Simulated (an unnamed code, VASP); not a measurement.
# HfTe2: VASP beside the unnamed code

One calculation is typed for both programs; each brings its own data sets. How far apart do they land? The cell is taken from a series of runs on this material, whose earlier steps may have relaxed, scaled, displaced or heated it; both programs get it as it stands.

Method: plane waves, with VASP 6.6.1 beside it; PBEsol, in the unnamed code.

## Step 1: Set-up

The cell holds 3 atoms: 1 Hf and 2 Te. Its edges and angles: a = 3.997 Å, b = 3.997 Å, c = 30.424 Å, α = 90.0°, β = 90.0°, γ = 120.0°. Vacuum lies along c.

Coordinates:

```xyz
3
Lattice="3.9967 0.0000 0.0000 -1.9983 3.4612 0.0000 0.0000 0.0000 30.4240" Properties=species:S:1:pos:R:3
Hf    0.0000    0.0000   10.0000
Te    0.0000    2.3075   11.7251
Te    1.9983    1.1537    8.2749
```

## Step 2: VASP: zone-centre phonons, PBEsol

Second derivatives magnify differences that forces hide, and they need a tight electronic threshold.

Lines of VASP's logs that name or quote its potential files are left out.

Input file INCAR:

```
SYSTEM = HfTe2
PREC = Accurate
ENCUT = 500
EDIFF = 1E-08
NELM = 120
ISMEAR = 1
SIGMA = 0.2
LREAL = .FALSE.
ALGO = Normal
GGA = PS
NBANDS = 17
LASPH = .TRUE.
LORBIT = 11
LWAVE = .FALSE.
LCHARG = .FALSE.
ISIF = 2
LDIPOL = .TRUE.
IDIPOL = 3
DIPOL = 0.5 0.5 0.329
LVHAR = .TRUE.
IBRION = 8
GGA_COMPAT = .FALSE.
NELMDL = -8
KPAR = 2
```

Input file POSCAR:

```
HfTe2
1.0
    3.9966929047      0.0000000000      0.0000000000
   -1.9983464524      3.4612375866      0.0000000000
    0.0000000000      0.0000000000     30.4240000000
Hf Te
1 2
Direct
    0.0000000000      0.0000000000      0.3286878780
    0.3333333333      0.6666666667      0.3853911565
    0.6666666667      0.3333333333      0.2719845995
```

Input file KPOINTS:

```
Automatic mesh
0
Gamma
12 12 1
0 0 0
```

PAW data sets: Hf_pv and Te (PBE family, release 64).

Launch:

```bash
> mpirun -np 2 vasp_std
```

Numbers of over 12 decimals in the logs are rounded to 6 here.

The log of the run:

```text
[banner, memory and clock lines left out]
running    2 mpi-ranks, on    1 nodes
 distrk:  each k-point on    1 cores,    2 groups
 distr:  one band on    1 cores,    1 groups

 POSCAR found type information on POSCAR HfTe
 POSCAR found :  2 types and       3 ions
|                                                                             |
|               ----> ADVICE to this user running VASP <----                  |
|                                                                             |
|     You enforced a specific xc type in the INCAR file but a different       |
|     [... a line on the potential file left out ...]
|     I HOPE YOU KNOW WHAT YOU ARE DOING!                                     |
|                                                                             |

 LDA part: xc-table for (Slater+PW92), standard interpolation
 POSCAR, INCAR and KPOINTS ok, starting setup
 FFT: planning ... GRIDC
 FFT: planning ... GRID_SOFT
 FFT: planning ... GRID
 WAVECAR not read
 entering main loop
       N       E                     dE             d eps       ncg     rms          rms(c)
DAV:   1     0.909160460879E+02    0.90916E+02   -0.84062E+03   830   0.852E+02
DAV:   2    -0.112612216160E+02   -0.10218E+03   -0.10011E+03   855   0.144E+02
DAV:   3    -0.206366804308E+02   -0.93755E+01   -0.93403E+01   942   0.436E+01
DAV:   4    -0.208837542956E+02   -0.24707E+00   -0.24678E+00  1043   0.791E+00
DAV:   5    -0.208865484430E+02   -0.27941E-02   -0.27932E-02  1041   0.897E-01
DAV:   6    -0.208859380833E+02    0.61036E-03   -0.61388E-04  1060   0.902E-02
DAV:   7    -0.208866110792E+02   -0.67300E-03   -0.12433E-05  1058   0.144E-02
DAV:   8    -0.208866111132E+02   -0.33999E-07   -0.34033E-07  1068   0.174E-03    0.425E+01
DAV:   9    -0.199481696183E+02    0.93844E+00   -0.30149E+00   696   0.742E+00    0.305E+01
DAV:  10    -0.198823657935E+02    0.65804E-01   -0.14879E+00   806   0.634E+00    0.941E+00
DAV:  11    -0.198322297814E+02    0.50136E-01   -0.20460E-01   805   0.239E+00    0.107E+00
DAV:  12    -0.198291956050E+02    0.30342E-02   -0.27724E-02   950   0.860E-01    0.446E-01
DAV:  13    -0.198290962038E+02    0.99401E-04   -0.30340E-03   820   0.270E-01    0.219E-01
DAV:  14    -0.198290039968E+02    0.92207E-04   -0.17202E-04  1030   0.647E-02    0.162E-01
[...]
DAV:  23    -0.198296238619E+02   -0.62882E-05   -0.93730E-08   801   0.777E-04    0.451E-04
DAV:  24    -0.198296306331E+02   -0.67712E-05   -0.26260E-07   753   0.100E-03    0.614E-04
DAV:  25    -0.198296328926E+02   -0.22595E-05   -0.47579E-08   782   0.468E-04    0.763E-04
DAV:  26    -0.198296335749E+02   -0.68234E-06   -0.50548E-09   763   0.247E-04    0.180E-04
DAV:  27    -0.198296338900E+02   -0.31505E-06   -0.24305E-09   650   0.160E-04    0.194E-04
DAV:  28    -0.198296339671E+02   -0.77137E-07    0.35370E-10   708   0.788E-05    0.689E-05
DAV:  29    -0.198296339896E+02   -0.22442E-07    0.72055E-10   596   0.332E-05    0.313E-05
DAV:  30    -0.198296339994E+02   -0.98009E-08    0.75684E-10   579   0.178E-05
   1 F= -.19829634E+02 E0= -.19829136E+02  d E =-.149263E-02
 Linear response reoptimize wavefunctions to high precision
DAV:   1    -0.198296340014E+02   -0.20807E-08    0.78328E-10   636   0.810E-06
DAV:   2    -0.198296340014E+02    0.29104E-10    0.79154E-10   421   0.317E-06
 Linear response DOF=           4
 Linear response progress:
  Degree of freedom:   1/  4
       N       E                     dE             d eps       ncg     rms          rms(c)
RMM:   1    -0.216677912839E+00   -0.21668E+00    0.47589E+00  1599   0.132E+01
RMM:   2    -0.225960119835E+00   -0.92822E-02   -0.40379E-02  2249   0.127E+00    0.444E-01
RMM:   3    -0.225570195930E+00    0.38992E-03   -0.23032E-03  3118   0.234E-01    0.133E-01
RMM:   4    -0.225268466962E+00    0.30173E-03   -0.21069E-04  3192   0.702E-02    0.114E-01
RMM:   5    -0.224924165144E+00    0.34430E-03   -0.46318E-05  2943   0.427E-02    0.990E-03
RMM:   6    -0.224891748585E+00    0.32417E-04   -0.61312E-06  3417   0.130E-02    0.249E-03
RMM:   7    -0.224899494652E+00   -0.77461E-05   -0.64644E-07  3148   0.441E-03    0.429E-03
RMM:   8    -0.224899405405E+00    0.89247E-07   -0.45791E-07  3453   0.172E-03    0.226E-03
RMM:   9    -0.224898727398E+00    0.67801E-06    0.23530E-07  3390   0.803E-04    0.918E-04
RMM:  10    -0.224898564189E+00    0.16321E-06    0.74030E-08  3281   0.428E-04    0.318E-04
RMM:  11    -0.224898564763E+00   -0.57388E-09    0.33213E-08  3620   0.263E-04    0.250E-04
 first order change of Fermi-energy   0.52149E-03
 force on displaced ion       1 direction 1 :  -3.272   0.000   0.000
 Linear response progress:
  Degree of freedom:   2/  4
       N       E                     dE             d eps       ncg     rms          rms(c)
RMM:   1    -0.265701420778E+00   -0.26570E+00    0.46929E+00   757   0.128E+01
RMM:   2    -0.272204754243E+00   -0.65033E-02   -0.60318E-02  1083   0.139E+00    0.595E-01
RMM:   3    -0.258061484493E+00    0.14143E-01   -0.30708E-02  1165   0.595E-01    0.293E-01
RMM:   4    -0.257070493110E+00    0.99099E-03   -0.15412E-03  1300   0.161E-01    0.208E-01
RMM:   5    -0.256909019201E+00    0.16147E-03   -0.20670E-04  1454   0.583E-02    0.161E-01
RMM:   6    -0.256761994440E+00    0.14702E-03   -0.21688E-04  1203   0.627E-02    0.329E-02
RMM:   7    -0.256815346656E+00   -0.53352E-04   -0.27569E-05  1412   0.190E-02    0.150E-02
RMM:   8    -0.256888132415E+00   -0.72786E-04   -0.77576E-06  1338   0.895E-03    0.149E-02
RMM:   9    -0.256914867114E+00   -0.26735E-04    0.15794E-06  1384   0.538E-03    0.135E-02
RMM:  10    -0.256942716126E+00   -0.27849E-04    0.50593E-06  1232   0.491E-03    0.154E-02
 first order change of Fermi-energy   0.59131E-01
 force on displaced ion       1 direction 3 :   0.000  -0.000 -13.755
 Linear response progress:
  Degree of freedom:   3/  4
       N       E                     dE             d eps       ncg     rms          rms(c)
RMM:   1    -0.437993606408E-01   -0.43799E-01    0.50651E-02  6160   0.103E+00
RMM:   2    -0.445883251381E-01   -0.78896E-03   -0.24293E-03  4799   0.252E-01    0.285E-01
RMM:   3    -0.446940330581E-01   -0.10571E-03   -0.30256E-04  4424   0.935E-02    0.179E-01
RMM:   4    -0.449064727296E-01   -0.21244E-03   -0.10018E-04  4400   0.545E-02    0.115E-02
RMM:   5    -0.448896889479E-01    0.16784E-04   -0.58289E-06  4656   0.141E-02    0.695E-03
RMM:   6    -0.448759082723E-01    0.13781E-04   -0.95725E-07  4617   0.568E-03    0.276E-03
RMM:   7    -0.448751451276E-01    0.76314E-06   -0.12324E-07  5004   0.167E-03    0.214E-03
RMM:   8    -0.448736036833E-01    0.15414E-05   -0.47896E-08  4737   0.662E-04    0.616E-04
RMM:   9    -0.448740150188E-01   -0.41134E-06   -0.41963E-08  4986   0.276E-04    0.321E-04
RMM:  10    -0.448740470518E-01   -0.32033E-07   -0.27253E-09  4956   0.144E-04    0.807E-05
RMM:  11    -0.448740314947E-01    0.15557E-07    0.18818E-08  5081   0.885E-05    0.330E-05
RMM:  12    -0.448740043419E-01    0.27153E-07   -0.17895E-09  4755   0.754E-05    0.565E-06
RMM:  13    -0.448740019275E-01    0.24144E-08    0.38471E-08  4903   0.693E-05    0.224E-06
 first order change of Fermi-energy   0.20545E-03
 force on displaced ion       2 direction 1 :  -3.255   0.000   0.001
 Linear response progress:
  Degree of freedom:   4/  4
       N       E                     dE             d eps       ncg     rms          rms(c)
RMM:   1    -0.943729914706E-01   -0.94373E-01    0.10857E-02  1615   0.146E+00
RMM:   2    -0.730661658441E-01    0.21307E-01   -0.10892E-02  1289   0.480E-01    0.464E-01
RMM:   3    -0.704488239500E-01    0.26173E-02   -0.75975E-03  1187   0.291E-01    0.229E-01
RMM:   4    -0.702678744884E-01    0.18095E-03   -0.37821E-04  1034   0.886E-02    0.135E-01
RMM:   5    -0.703984004879E-01   -0.13053E-03   -0.69903E-05  1238   0.362E-02    0.234E-02
RMM:   6    -0.704600707714E-01   -0.61670E-04   -0.55726E-06  1242   0.973E-03    0.129E-02
RMM:   7    -0.705296543418E-01   -0.69584E-04   -0.31788E-06  1154   0.661E-03    0.215E-03
RMM:   8    -0.705461858897E-01   -0.16532E-04   -0.67947E-07  1163   0.234E-03    0.201E-03
RMM:   9    -0.705953491557E-01   -0.49163E-04   -0.15498E-06  1113   0.341E-03    0.938E-04
RMM:  10    -0.706065339201E-01   -0.11185E-04   -0.34272E-07  1213   0.135E-03    0.477E-04
RMM:  11    -0.706161748097E-01   -0.96409E-05   -0.51273E-07  1215   0.160E-03    0.253E-04
RMM:  12    -0.706169640861E-01   -0.78928E-06   -0.76222E-08  1207   0.676E-04    0.215E-04
RMM:  13    -0.706178550615E-01   -0.89098E-06   -0.28905E-07  1257   0.628E-04    0.116E-04
RMM:  14    -0.706175117119E-01    0.34335E-06   -0.34628E-07  1274   0.410E-04    0.585E-05
[...]
RMM:  20    -0.706150856427E-01   -0.42833E-07   -0.35697E-07  1163   0.820E-05    0.190E-06
RMM:  21    -0.706151376116E-01   -0.51969E-07   -0.36102E-07  1091   0.770E-05    0.111E-06
RMM:  22    -0.706152147650E-01   -0.77153E-07   -0.36233E-07  1071   0.765E-05    0.748E-07
RMM:  23    -0.706152572096E-01   -0.42445E-07   -0.36382E-07   862   0.756E-05    0.550E-07
RMM:  24    -0.706152629036E-01   -0.56940E-08   -0.35970E-07   873   0.757E-05    0.322E-07
RMM:  25    -0.706152665354E-01   -0.36318E-08   -0.35081E-07   759   0.752E-05    0.194E-07
RMM:  26    -0.706152667474E-01   -0.21199E-09   -0.33659E-07   608   0.751E-05    0.174E-07
RMM:  27    -0.706152667236E-01    0.23744E-10   -0.35150E-07   609   0.751E-05    0.502E-08
 first order change of Fermi-energy   0.61427E-01
 force on displaced ion       2 direction 3 :  -0.000   0.000  -6.643
 Linear response finished
```

OUTCAR, selected parts (step 2):

```text
ion  position               nearest neighbor table
   1  0.000  0.000  0.329-   3 2.88   2 2.88   3 2.88   2 2.88   3 2.88   2 2.88
   2  0.333  0.667  0.385-   1 2.88   1 2.88   1 2.88
   3  0.667  0.333  0.272-   1 2.88   1 2.88   1 2.88

  LATTYP: Found a hexagonal cell.
 ALAT       =     3.9966929047
 C/A-ratio  =     7.6122936451

 Subroutine GETGRP returns: Found 12 space group operations
 (whereof  6 operations were pure point group operations)

The static configuration has the point symmetry C_3v.
 The point group associated with its full space group is D_3d.

 Found     19 irreducible k-points:

   k-points           NKPTS =     19   k-points in BZ     NKDIM =     19   number of bands    NBANDS=     17

   dimension x,y,z NGX =    30 NGY =   30 NGZ =  224
   dimension x,y,z NGXF=    60 NGYF=   60 NGZF=  448

   ENCUT  =  500.0 eV  36.75 Ry    6.06 a.u.   7.29  7.29 55.47*2*pi/ulx,y,z

   NELECT =      22.0000    total number of electrons

 k-points in reciprocal lattice and weights: Automatic mesh
   0.00000000  0.00000000  0.00000000       0.007
   0.08333333  0.00000000  0.00000000       0.042
   0.16666667  0.00000000  0.00000000       0.042
   0.25000000  0.00000000  0.00000000       0.042
   0.33333333  0.00000000  0.00000000       0.042
   0.41666667 -0.00000000  0.00000000       0.042
   0.50000000  0.00000000  0.00000000       0.021
   0.08333333  0.08333333  0.00000000       0.042
   0.16666667  0.08333333  0.00000000       0.083
[...]
0.33333333  0.25000000  0.00000000       0.083
   0.33333333  0.33333333  0.00000000       0.014

 dipolmoment           0.000000      0.000000     -0.000000 electrons x Angstroem

 average (electrostatic) potential at core
       1 -45.7895       2 -96.3696       3 -96.3696

  Total       -1.2745524     -1.2745524     -0.0609080      0.0000000      0.0000000      0.0000000
  in kB       -4.8519884     -4.8519884     -0.2318655      0.0000000      0.0000000      0.0000000
  external PRESSURE =      -3.3119475 kB  Pullay stress =       0.0000000 kB

  energy-cutoff  :      500.00
  volume of cell :      420.87
      direct lattice vectors                 reciprocal lattice vectors
     3.996692905  0.000000000  0.000000000     0.250206864  0.144457001  0.000000000
    -1.998346452  3.461237587  0.000000000     0.000000000  0.288914001  0.000000000
     0.000000000  0.000000000 30.424000000     0.000000000  0.000000000  0.032868788

 POSITION                                       TOTAL-FORCE (eV/Angst)
 -----------------------------------------------------------------------------------
      0.00000      0.00000     10.00000        -0.000000      0.000000     -0.000000
     -0.00000      2.30749     11.72514         0.000000     -0.000000     -0.015596
      1.99835      1.15375      8.27486        -0.000000      0.000000      0.015596
 -----------------------------------------------------------------------------------
    total drift:                                0.000000      0.000000     -0.000007

 Eigenvectors and eigenvalues of the dynamical matrix
 ----------------------------------------------------

   1 f  =    5.273694 THz    33.135594 2PiTHz  175.911481 cm-1    21.810234 meV
             X         Y         Z           dx          dy          dz
      0.000000  0.000000 10.000000     0.000000    0.000000   -0.824711
     -0.000000  2.307492 11.725141     0.000000    0.000000    0.399907
      1.998346  1.153746  8.274859    -0.000000   -0.000000    0.399907

   2 f  =    4.089785 THz    25.696875 2PiTHz  136.420532 cm-1    16.913983 meV
             X         Y         Z           dx          dy          dz
      0.000000  0.000000 10.000000     0.000000    0.000000    0.000000
     -0.000000  2.307492 11.725141     0.000000    0.000000    0.707107
      1.998346  1.153746  8.274859    -0.000000   -0.000000   -0.707107

   3 f  =    3.058301 THz    19.215871 2PiTHz  102.013938 cm-1    12.648111 meV
             X         Y         Z           dx          dy          dz
      0.000000  0.000000 10.000000     0.000000   -0.000000   -0.000000
     -0.000000  2.307492 11.725141     0.475610   -0.523254    0.000000
      1.998346  1.153746  8.274859    -0.475610    0.523254    0.000000

   4 f  =    3.058301 THz    19.215871 2PiTHz  102.013938 cm-1    12.648111 meV
             X         Y         Z           dx          dy          dz
      0.000000  0.000000 10.000000     0.000000    0.000000   -0.000000
     -0.000000  2.307492 11.725141    -0.523254   -0.475610    0.000000
      1.998346  1.153746  8.274859     0.523254    0.475610   -0.000000

   5 f  =    2.755742 THz    17.314838 2PiTHz   91.921658 cm-1    11.396828 meV
             X         Y         Z           dx          dy          dz
      0.000000  0.000000 10.000000     0.516595   -0.568347   -0.000000
     -0.000000  2.307492 11.725141    -0.304580    0.335092   -0.000000
      1.998346  1.153746  8.274859    -0.304580    0.335092    0.000000

   6 f  =    2.755742 THz    17.314838 2PiTHz   91.921658 cm-1    11.396828 meV
             X         Y         Z           dx          dy          dz
      0.000000  0.000000 10.000000    -0.568347   -0.516595   -0.000000
     -0.000000  2.307492 11.725141     0.335092    0.304580   -0.000000
      1.998346  1.153746  8.274859     0.335092    0.304580   -0.000000

   7 f/i=    0.004060 THz     0.025507 2PiTHz    0.135413 cm-1     0.016789 meV
             X         Y         Z           dx          dy          dz
      0.000000  0.000000 10.000000    -0.475619   -0.428833    0.000000
     -0.000000  2.307492 11.725141    -0.403347   -0.363670    0.000000
      1.998346  1.153746  8.274859    -0.403347   -0.363670    0.000000

   8 f/i=    0.004060 THz     0.025507 2PiTHz    0.135413 cm-1     0.016789 meV
             X         Y         Z           dx          dy          dz
      0.000000  0.000000 10.000000    -0.428833    0.475619    0.000000
     -0.000000  2.307492 11.725141    -0.363670    0.403347    0.000000
      1.998346  1.153746  8.274859    -0.363670    0.403347    0.000000

   9 f/i=    0.504571 THz     3.170313 2PiTHz   16.830677 cm-1     2.086737 meV
             X         Y         Z           dx          dy          dz
      0.000000  0.000000 10.000000     0.000000   -0.000000    0.565554
     -0.000000  2.307492 11.725141     0.000000   -0.000000    0.583159
      1.998346  1.153746  8.274859     0.000000   -0.000000    0.583159

 ELASTIC MODULI CONTR FROM IONIC RELAXATION (kBar)
 Direction    XX          YY          ZZ          XY          YZ          ZX
 --------------------------------------------------------------------------------
 XX         -75.1390    -47.0868   -109.7709      0.0000     40.2298     -0.0000
 YY         -47.0868    -75.1390   -109.7709      0.0000    -40.2298      0.0000
 ZZ        -109.7709   -109.7709   -197.1705      0.0000     -0.0000     -0.0000
 XY           0.0000      0.0000      0.0000    -14.0261      0.0000     35.7482
 YZ          40.2298    -40.2298     -0.0000      0.0000   -115.3872      0.0000
 ZX          -0.0000      0.0000     -0.0000     35.7482      0.0000    -91.1112
 --------------------------------------------------------------------------------

 vacuum level on the upper side and lower side of the slab         2.188         2.188
```

Energies printed during the response cycles are not total energies of the cell. Harder data sets than Hf_pv exist (the GW ones), and pressures, volumes and forces can shift noticeably with them. The PAW data sets were made with PBE, which is usual practice but a small mismatch for other functionals.

## Going back: the dipole correction in a response run

The input of VASP's phonon run in step 2 combines linear response (IBRION = 8) with the dipole correction (LDIPOL). VASP doesn't warn of that, but in this version the combination can spoil the modes that move atoms along the normal. The modes show it: a free slab can be moved in any direction at no cost, so three of them must be zero, yet only two lie within 10 cm⁻¹ of zero.

The rerun leaves the dipole correction out. Changes to INCAR:

```diff
-LDIPOL = .TRUE.
-IDIPOL = 3
-DIPOL = 0.5 0.5 0.329
-LVHAR = .TRUE.
-KPAR = 2
+KPAR = 4
```

KPAR shares the k points among the ranks. The runs of the test:

| run | LDIPOL |
| --- | --- |
| first run | on |
| rerun | off |
| finite displacements | on |

The modes in cm⁻¹, with imaginary ones negative and each column sorted, so that a row need not be the same vibration throughout:

| no. | first run | rerun | finite displacements |
| --- | --- | --- | --- |
| 1 | -16.8 | -0.2 | -0.1 |
| 2 | -0.1 | -0.2 | -0.1 |
| 3 | -0.1 | 0.0 | 0.0 |
| 4 | 91.9 | 92.0 | 91.9 |
| 5 | 91.9 | 92.0 | 91.9 |
| 6 | 102.0 | 102.0 | 101.9 |
| 7 | 102.0 | 102.0 | 101.9 |
| 8 | 136.4 | 136.4 | 136.4 |
| 9 | 175.9 | 173.6 | 173.7 |

Finite displacements (IBRION = 6) are an independent check, and do work with the dipole correction. Row by row, the rerun and that check differ by at most 0.2 cm⁻¹. Differences are taken before rounding. The first run was on 2 MPI ranks of Intel Xeon Platinum 8559C (Emerald Rapids), shared host. The new runs used another build of VASP 6.6.1, on 4 MPI ranks of AMD EPYC (Zen 3) in a virtual machine, shared host.

Row by row, the first run and the rerun differ most at no. 1 (-16.8 against -0.2 cm⁻¹). The new values replace the first ones. The other numbers above are still those of the first settings.

(Part 1 of 2 ends here.)

[Lines on the potential files, build, host, timing and source positions are cut from VASP's logs without a mark.]

[Logs are printed without paths, hosts, clocks, repeated set-up lines and the standing remarks that a program may print on its own settings, such as how far it seeks lower states.]

[Hosts, paths, dates, database ids (printed as entryN), source tags and the programs' standing remarks are cut or masked in the printed files.]

[VASP runs that did not converge can be left out without a line of their own.]
